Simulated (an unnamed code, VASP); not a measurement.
# Cross-check of Al (Al(100) film of 3 layers) between VASP and the unnamed code, part 2 of 2

Aim: how closely do two programs agree when they are given the same cell, functional and k mesh? Of the first pair: The structure shown is the start of the unnamed-code relaxation below; VASP solves that cell, so the two are compared at the walk's first step.

VASP 6.6.1 and the unnamed code.

So far. Step 4 (Comparison): The forces differ by 1.2 meV/Å r.m.s., which is 1.0 % of the r.m.s. force of 0.124 eV/Å (both taken over all components). Where the cell holds vacuum, a pressure given here is an average over it and none of the material. Step 5 (unnamed code: relaxation, PBE): This is the run of step 2 again, met here at its other cell.

## (6) VASP: single point, PBE, relaxed cell, pair 2

Level of this step: PBE; plane waves and PAW (Al) (VASP).

The same cell, functional, mesh and smearing now go to VASP, with its own data sets.

Input file INCAR:

```
SYSTEM = Al
PREC = Accurate
ENCUT = 400
EDIFF = 1E-06
NELM = 120
ISMEAR = 0
SIGMA = 0.1
LREAL = .FALSE.
ALGO = Normal
GGA = PE
NBANDS = 10
LORBIT = 11
LWAVE = .FALSE.
LCHARG = .FALSE.
ISIF = 2
LDIPOL = .TRUE.
IDIPOL = 3
DIPOL = 0.5 0.5 0.236
LVHAR = .TRUE.
LASPH = .TRUE.
GGA_COMPAT = .FALSE.
NELMDL = -8
```

Input file POSCAR:

```
Al
1.0
    2.7593907200      0.0000000000      0.0000000000
    0.0000000000      2.7593907200      0.0000000000
    0.0000000000      0.0000000000     31.9000003000
Al
3
Direct
    0.0000000000      0.0000000000      0.1691223274
    0.5000000000      0.5000000000      0.2358934147
    0.0000000000      0.0000000000      0.3026645020
```

Input file KPOINTS:

```
Automatic mesh
0
Gamma
10 10 1
0 0 0
```

PAW data sets: Al (PBE family, release 64).

Run with:

```sh
> mpirun -np 1 vasp_std
```

Numbers of over 12 decimals in the logs are rounded to 6 here.

What it wrote:

```text
[... set-up lines as in an earlier step ...]
 entering main loop
       N       E                     dE             d eps       ncg     rms          rms(c)
DAV:   1     0.253097989727E+02    0.25310E+02   -0.24645E+03   420   0.454E+02
DAV:   2    -0.100884667633E+02   -0.35398E+02   -0.31911E+02   686   0.855E+01
DAV:   3    -0.108664511678E+02   -0.77798E+00   -0.76385E+00   558   0.145E+01
DAV:   4    -0.108868990278E+02   -0.20448E-01   -0.20436E-01   630   0.301E+00
[...]
DAV:  23    -0.103884271400E+02   -0.20361E-05   -0.22924E-08   376   0.499E-04    0.197E-04
DAV:  24    -0.103884284685E+02   -0.13285E-05   -0.11154E-08   328   0.371E-04    0.523E-05
DAV:  25    -0.103884286991E+02   -0.23058E-06   -0.17545E-09   296   0.147E-04
   1 F= -.10388429E+02 E0= -.10386072E+02  d E =-.471294E-02
```

OUTCAR, selected parts (step 6):

```text
  Total       -0.0102556     -0.0102556     -0.0016634      0.0000000      0.0000000     -0.0000000
  in kB       -0.0676477     -0.0676477     -0.0109718      0.0000000      0.0000000     -0.0000000
  external PRESSURE =      -0.0487557 kB  Pullay stress =       0.0000000 kB

 POSITION                                       TOTAL-FORCE (eV/Angst)
 -----------------------------------------------------------------------------------
      0.00000      0.00000      5.39500         0.000000     -0.000000     -0.001354
      1.37970      1.37970      7.52500         0.000000     -0.000000      0.000000
      0.00000      0.00000      9.65500         0.000000      0.000000      0.001354
 -----------------------------------------------------------------------------------
    total drift:                               -0.000000     -0.000000      0.000001

  FREE ENERGIE OF THE ION-ELECTRON SYSTEM (eV)
  ---------------------------------------------------
  free  energy   TOTEN  =       -10.3884286991 eV

  energy  without entropy=      -10.3837157601  energy(sigma->0) =      -10.38607223

[... 1 part as in an earlier step ...]

[... 2 further parts left out ...]
[key lines of the parts left out:]
E-fermi :  -1.8123
```

The run ends at a pressure of 0.00 GPa, with forces up to 0.0014 eV/Å.

## (7) Differences

Where the cell holds vacuum, a pressure given here is an average over it and none of the material.

## (8) VASP: zone-centre phonons, PBE

Second derivatives magnify differences that forces hide, and they need a tight electronic threshold.

Changes to INCAR since step 6:

```diff
@@ -2,7 +2,7 @@
 PREC = Accurate
-ENCUT = 400
-EDIFF = 1E-06
+ENCUT = 500
+EDIFF = 1E-08
 NELM = 120
-ISMEAR = 0
-SIGMA = 0.1
+ISMEAR = 1
+SIGMA = 0.2
 LREAL = .FALSE.
@@ -19,2 +19,3 @@
 LVHAR = .TRUE.
+IBRION = 8
 LASPH = .TRUE.
```

Input file POSCAR:

```
Al
1.0
    2.7508301262      0.0000000000      0.0000000000
    0.0000000000      2.7508301262      0.0000000000
    0.0000000000      0.0000000000     31.9000003000
Al
3
Direct
    0.0000000000      0.0000000000      0.1690908933
    0.5000000000      0.5000000000      0.2358934147
    0.0000000000      0.0000000000      0.3026959361
```

Input file KPOINTS:

```
Automatic mesh
0
Gamma
6 6 1
0 0 0
```

Run with:

```sh
> mpirun -np 1 vasp_std
```

What it wrote:

```text
[... set-up lines as in an earlier step ...]
 entering main loop
       N       E                     dE             d eps       ncg     rms          rms(c)
DAV:   1     0.280337102955E+02    0.28034E+02   -0.26697E+03   200   0.533E+02
DAV:   2    -0.986607480529E+01   -0.37900E+02   -0.32577E+02   336   0.852E+01
DAV:   3    -0.107250633896E+02   -0.85899E+00   -0.82509E+00   260   0.148E+01
DAV:   4    -0.107469403782E+02   -0.21877E-01   -0.21864E-01   288   0.316E+00
[...]
DAV:  26    -0.102342233524E+02   -0.80636E-07   -0.65119E-10   176   0.108E-04    0.158E-05
DAV:  27    -0.102342233728E+02   -0.20419E-07   -0.12549E-10   194   0.521E-05    0.623E-06
DAV:  28    -0.102342233772E+02   -0.43370E-08   -0.55154E-12   166   0.236E-05
   1 F= -.10234223E+02 E0= -.10228750E+02  d E =-.164192E-01
 Linear response reoptimize wavefunctions to high precision
DAV:   1    -0.102342233775E+02   -0.28774E-09    0.16988E-11   196   0.980E-06
DAV:   2    -0.102342233775E+02   -0.14097E-10    0.23294E-11   146   0.510E-06
 Linear response DOF=           4
 Linear response progress:
[...]
RMM:   8    -0.387966449670E-02   -0.16339E-06    0.70409E-10   575   0.101E-04    0.305E-05
RMM:   9    -0.387967598914E-02   -0.11492E-07    0.25274E-09   591   0.370E-05    0.913E-06
RMM:  10    -0.387967194979E-02    0.40393E-08   -0.11907E-09   581   0.161E-05    0.158E-06
 first order change of Fermi-energy  -0.11271E-01
 force on displaced ion       2 direction 1 :  -1.744   0.000   0.000
 Linear response progress:
  Degree of freedom:   4/  4
       N       E                     dE             d eps       ncg     rms          rms(c)
RMM:   1    -0.221493363246E-01   -0.22149E-01    0.68078E-02   456   0.843E-01
RMM:   2    -0.217671727770E-01    0.38216E-03   -0.15627E-03   348   0.229E-01    0.150E-01
RMM:   3    -0.294541500081E-01   -0.76870E-02   -0.17141E-03   427   0.138E-01    0.260E-01
RMM:   4    -0.177995713211E-01    0.11655E-01   -0.11393E-03   408   0.995E-02    0.220E-02
[...]
RMM:  17    -0.179004624720E-01    0.13144E-06   -0.13612E-08   382   0.523E-05    0.427E-06
RMM:  18    -0.179003950365E-01    0.67436E-07   -0.19927E-08   374   0.350E-05    0.204E-06
RMM:  19    -0.179004009049E-01   -0.58685E-08   -0.25577E-08   353   0.236E-05    0.181E-06
 first order change of Fermi-energy   0.26401E-01
 force on displaced ion       2 direction 3 :  -0.000   0.000  -3.851
 Linear response finished
```

From OUTCAR (step 8):

```text
  Total        0.4583424      0.4583424     -0.1709673      0.0000000      0.0000000      0.0000000
  in kB        3.0421622      3.0421622     -1.1347638      0.0000000      0.0000000      0.0000000
  external PRESSURE =       1.6498536 kB  Pullay stress =       0.0000000 kB

 POSITION                                       TOTAL-FORCE (eV/Angst)
 -----------------------------------------------------------------------------------
      0.00000      0.00000      5.39400        -0.000000      0.000000      0.039580
      1.37542      1.37542      7.52500         0.000000     -0.000000     -0.000000
      0.00000      0.00000      9.65600         0.000000     -0.000000     -0.039580
 -----------------------------------------------------------------------------------
    total drift:                               -0.000000      0.000000     -0.000019

[... 2 further parts left out ...]
```

Energies printed during the response cycles are not total energies of the cell.

## (9) the unnamed code: zone-centre phonons, PBE

The same cell, functional, mesh and smearing now go to the unnamed code, which takes its cutoff from its data sets.

The cell is taken from a series of runs on this material, whose earlier steps may have relaxed, scaled, displaced or heated it; both programs get it as it stands.

Input file input.yaml:

```yaml
crystal:
  lattice:
    - [2.7508301262, 0.0, 0.0]
    - [0.0, 2.7508301262, 0.0]
    - [0.0, 0.0, 31.9000003]
  atoms:
    - { symbol: Al, position: [0.0, 0.0, 0.1690908933] }
    - { symbol: Al, position: [0.5, 0.5, 0.2358934147] }
    - { symbol: Al, position: [0.0, 0.0, 0.3026959361] }
  periodic: [true, true, false]
kpoints:
  mp_grid: { grid: [6, 6, 1] }
hamiltonian:
  xc: pbe
  pseudopotentials: { kind: paw, paw: { folder: soft_1 } }
scf:
  occupations: { method: methfessel_paxton, width: 0.2 }
output:
  eigenvalues: true
phonons:
  method: dfpt
  qmesh: [2, 2, 1]
  temperatures: { t_max: 1000, t_step: 50 }
  qpath:
    path: [[0.0, 0.0, 0.0], [0.0, 0.5, 0.0], [0.5, 0.5, 0.0], [0.0, 0.0, 0.0]]
    npoints: 10
```

Run with:

```sh
> dft run input.yaml --threads 4 --pin off --max-ram 20480MiB --backend cpu --events-out ev --progress --plain --runs-dir out
```

What it wrote:

```text
[...]
largest difference from the sums on the solved wave vectors: F 1.39e-1 eV, S 2.32e-4 and C_V 9.33e-5 eV/K
  zero-point energy: 0.102872 eV/cell   skipped modes (ω ≤ 0): 20, of them read as no rigid motion or as one in doubt: 17 (1.612e-1 modes/cell left out, lowest -45.82 cm⁻¹)   left out of the sums: 1.86e-2 of the cell's modes: C_V's classical limit lies that fraction below 3 k_B per atom; for a crystal, a wire or a layer, F and S can be off by more, and a phonons.interpolated_qmesh denser along its periods is the remedy for the sampling
[key lines of the parts left out:]
SCF converged after 11 iterations
Free energy (F): -1611.503828 eV
Fermi energy:    -4.253830 eV
```

Elapsed: 19 s, on 4 threads of Arm Neoverse V1, shared host; peak memory 0.63 GiB.

## (10) Comparison

What differs besides the data sets and the points named for the pairs above, as far as they apply: VASP's run holds the zone centre alone; the cutoff is 420 eV in the unnamed code and 500 eV in VASP. Total energies have different zeros and are not compared.

Compared:

| quantity | unnamed code | VASP | difference |
| --- | --- | --- | --- |
| optical mode 1 to 2 (imaginary, printed as negative) (cm⁻¹) | -43.7 | 58.6 | -102.3 |
| optical mode 3 (cm⁻¹) | 152.8 | 152.5 | +0.24 % |
| optical mode 4 to 5 (cm⁻¹) | 162.4 | 162.4 | +0.00 % |
| optical mode 6 (cm⁻¹) | 240.2 | 240.4 | -0.12 % |

Modes are paired by rising frequency, not by their patterns, so a pair may set unlike modes beside each other; they are those without the splitting of longitudinal modes. Where the cell holds vacuum, a pressure given here is an average over it and none of the material.

## (11) Results

```json
{"r.m.s. force difference (single point, PBE, start cell, pair 1)": "1.2 meV/Å", "r.m.s. force difference (single point, PBE, relaxed cell, pair 2)": "0.58 meV/Å", "r.m.s. difference of the optical zone-centre modes, each program's sorted by frequency (zone-centre phonons, PBE)": "59 cm⁻¹"}
```

What this shows: The r.m.s. force difference is 1.2 meV/Å (single point, PBE, start cell, pair 1), within the 12 meV/Å picked in this series as the mark of a large difference. What causes the difference of the zone-centre phonons, PBE pair stays open here. 1 further pair of this series is not shown here. Such differences can come from data sets, numerical settings and the points named under the comparisons, not from the functional's error against experiment.

## A check: the dipole correction in a response run

The input of VASP's phonon run in step 8 combines linear response (IBRION = 8) with the dipole correction (LDIPOL). VASP doesn't warn of that, but in this version the combination can spoil the modes that move atoms along the normal.

The rerun leaves the dipole correction out. Changes to INCAR:

```diff
-LDIPOL = .TRUE.
-IDIPOL = 3
-DIPOL = 0.5 0.5 0.236
-LVHAR = .TRUE.
+KPAR = 2
```

KPAR shares the k points among the ranks. The runs side by side:

| run | LDIPOL |
| --- | --- |
| first run | on |
| rerun | off |
| finite displacements | on |

The modes in cm⁻¹, with imaginary ones negative and each column sorted, so that a row need not be the same vibration throughout:

| no. | first run | rerun | finite displacements | unnamed code, unchanged |
| --- | --- | --- | --- | --- |
| 1 | -1.2 | -0.1 | -43.9 | -43.7 |
| 2 | 0.0 | -0.1 | -43.9 | -43.7 |
| 3 | 0.0 | 0.0 | 0.0 | 0.0 |
| 4 | 58.6 | 58.8 | 0.0 | 0.0 |
| 5 | 58.6 | 58.8 | 0.0 | 0.0 |
| 6 | 152.5 | 152.5 | 152.6 | 152.8 |
| 7 | 162.4 | 162.5 | 162.3 | 162.4 |
| 8 | 162.4 | 162.5 | 162.3 | 162.4 |
| 9 | 240.4 | 240.4 | 240.5 | 240.2 |

Finite displacements (IBRION = 6) are an independent check, and do work with the dipole correction. Row by row, the rerun and that check differ most at no. 2 (-0.1 against -43.9 cm⁻¹), no. 4 (58.8 against 0.0 cm⁻¹) and no. 5 (58.8 against 0.0 cm⁻¹). Where the two methods differ, the frequency stays in doubt. The first run was on 1 MPI rank of AMD EPYC 9R45 (Zen 5), shared host. The new runs used another build of VASP 6.6.1, on 2 MPI ranks of AMD EPYC (Zen 4) in a virtual machine, shared host.

Row by row, the first run and the rerun differ by at most 1.2 cm⁻¹. Row by row, the rerun and the unnamed code differ most at no. 2 (-0.1 against -43.7 cm⁻¹), no. 4 (58.8 against 0.0 cm⁻¹) and no. 5 (58.8 against 0.0 cm⁻¹). The other numbers above are still those of the first settings.

[Lines on the potential files, build, host, timing and source positions are cut from VASP's logs without a mark.]

[Logs are printed without paths, hosts, clocks, repeated set-up lines and the standing remarks that a program may print on its own settings, such as how far it seeks lower states.]

[Hosts, paths, dates, database ids (printed as entryN), source tags and the programs' standing remarks are cut or masked in the printed files.]

[VASP runs that did not converge can be left out without a line of their own.]
